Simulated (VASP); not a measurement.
Set up this calculation in VASP 6.6.1, as the native input.

| Property | Result |
| --- | --- |
| Task | G0W0 quasiparticle levels |
| Functional | PBE |
| Potentials or basis | VASP PAW PBE potentials, release 64 (Hf_sv_GW, O_GW) |
| Cutoff | 500 eV |
| k mesh | 4 × 4 × 4 |
| Occupations | gaussian, width 0.01 eV |
| Spin | no spin polarisation |
| Dipole correction | no |
| GW scheme | G0W0 |
| GW iterations | 1 |
| Cutoff of the response function | 80 |
| Frequency points | 48 |
| Empty bands | 60 |
| Further INCAR settings | ALGO = EVGW0; EDIFF = 1e-08; NBANDS = 72 |

Crystal: HfO2.

```
Hf O
1.0
     0.00000    2.52918    2.52918
     2.52918    0.00000    2.52918
     2.52918    2.52918    0.00000
Hf O
1 2
Direct
  0.00000 0.00000 0.00000
  0.25000 0.25000 0.25000
  0.75000 0.75000 0.75000
```

These files were run (other wordings do the same):

POSCAR

```
HfO2
1.0
    0.0000000000      2.5291823181      2.5291823181
    2.5291823181      0.0000000000      2.5291823181
    2.5291823181      2.5291823181      0.0000000000
Hf O
1 2
Direct
    0.0000000000      0.0000000000      0.0000000000
    0.2500000000      0.2500000000      0.2500000000
    0.7500000000      0.7500000000      0.7500000000
```

INCAR.step1

```
SYSTEM = HfO2
PREC     = Accurate       ! precision mode
ENCUT    = 500            ! plane-wave cutoff, eV
EDIFF    = 1E-8           ! SCF threshold, eV
ISMEAR   = 0              ! smearing method
SIGMA    = 0.01           ! smearing width, eV
LREAL    = .False.        ! projectors in reciprocal space
LASPH    = .True.         ! aspherical terms in the spheres
NELM     = 80             ! most SCF steps
ALGO     = Normal         ! electronic algorithm
LWAVE    = .True.         ! write WAVECAR
LCHARG   = .False.        ! write CHGCAR
GGA      = PE             ! functional
```

INCAR.step2

```
SYSTEM = HfO2
PREC     = Accurate       ! precision mode
ENCUT    = 500            ! plane-wave cutoff, eV
EDIFF    = 1E-8           ! SCF threshold, eV
ISMEAR   = 0              ! smearing method
SIGMA    = 0.01           ! smearing width, eV
LREAL    = .False.        ! projectors in reciprocal space
LASPH    = .True.         ! aspherical terms in the spheres
NELM     = 1              ! most SCF steps
ALGO     = Exact          ! electronic algorithm
LWAVE    = .True.         ! write WAVECAR
LCHARG   = .False.        ! write CHGCAR
GGA      = PE             ! functional
NBANDS   = 72             ! bands
LOPTICS  = .True.         ! frequency-dependent dielectric function
ISTART   = 1
```

INCAR.step3

```
SYSTEM = HfO2
PREC     = Accurate       ! precision mode
ENCUT    = 500            ! plane-wave cutoff, eV
EDIFF    = 1E-8           ! SCF threshold, eV
ISMEAR   = 0              ! smearing method
SIGMA    = 0.01           ! smearing width, eV
LREAL    = .False.        ! projectors in reciprocal space
LASPH    = .True.         ! aspherical terms in the spheres
ALGO     = EVGW0          ! electronic algorithm
LWAVE    = .False.        ! write WAVECAR
LCHARG   = .False.        ! write CHGCAR
GGA      = PE             ! functional
NELMGW   = 1            
NBANDS   = 72             ! bands
ENCUTGW  = 80.0           ! cutoff of the response function
NOMEGA   = 48             ! frequency points
PRECFOCK = Fast         
ISTART   = 1            
NBANDSGW = 20
```

KPOINTS

```
regular mesh
0
Gamma
  4 4 4
  0 0 0
```

Potentials or basis: VASP PAW PBE potentials, release 64 (Hf_sv_GW, O_GW).

Command:

```bash
$ cat potpaw_PBE.64/Hf_sv_GW/POTCAR potpaw_PBE.64/O_GW/POTCAR > POTCAR
$ cp INCAR.step1 INCAR
$ mpirun -np 1 vasp_std > vasp.out
$ cp INCAR.step2 INCAR
$ mpirun -np 1 vasp_std > vasp.out
$ cp INCAR.step3 INCAR
$ mpirun -np 1 vasp_std > vasp.out
```

Results of the run:

```json
{
 "Quasiparticle gap": "5.04 eV",
 "Least direct quasiparticle gap": "5.04 eV",
 "Band gap of the starting levels on the mesh": "3.81 eV",
 "Least direct gap of the starting levels on the mesh": "3.81 eV"
}
```

Caveat: the k points lie up to 0.54 Å⁻¹ apart; screening cutoff and mesh are small and nothing is extrapolated, so the quasiparticle values aren't converged; spin-orbit coupling is left out, which moves the levels of the heavy elements.

Run time: 69 s on 1 thread of Intel(R) Xeon(R) Platinum 8488C (Sapphire Rapids), on a shared host, peak memory 0.28 GiB.

A second look at the settings:

A setting needs another look in the VASP run above. The frequency grid, with NOMEGA = 48 and OMEGAMAX left to VASP, is too coarse. By default VASP stretches the grid to reach the deepest valence level, and Hf_sv_GW holds deep semicore states, so few points are left for the transitions near the gap.

So the calculation was run again with these lines in the INCAR, and nothing else changed:

```
NOMEGA = 96
OMEGAMAX = 30
```

A third run, with NOMEGA = 192, tests whether that is enough.

|  | first run | second run | third run |
| --- | --- | --- | --- |
| quasiparticle gap (eV) | 5.04 | 4.95 | 4.94 |

The coarse grid made the gap 0.09 eV wider than the second run's. Refining further moves it by only 0.01 eV, so about 4.94 eV is the value to keep from these settings. The k mesh, the bands and the response cutoff are unchanged, so this says nothing about their convergence.

All runs used VASP 6.6.1, the later ones in a build with local bug fixes that don't change this comparison. The second took 86 s on one core of an Intel Xeon Platinum 8259CL, on a shared host.
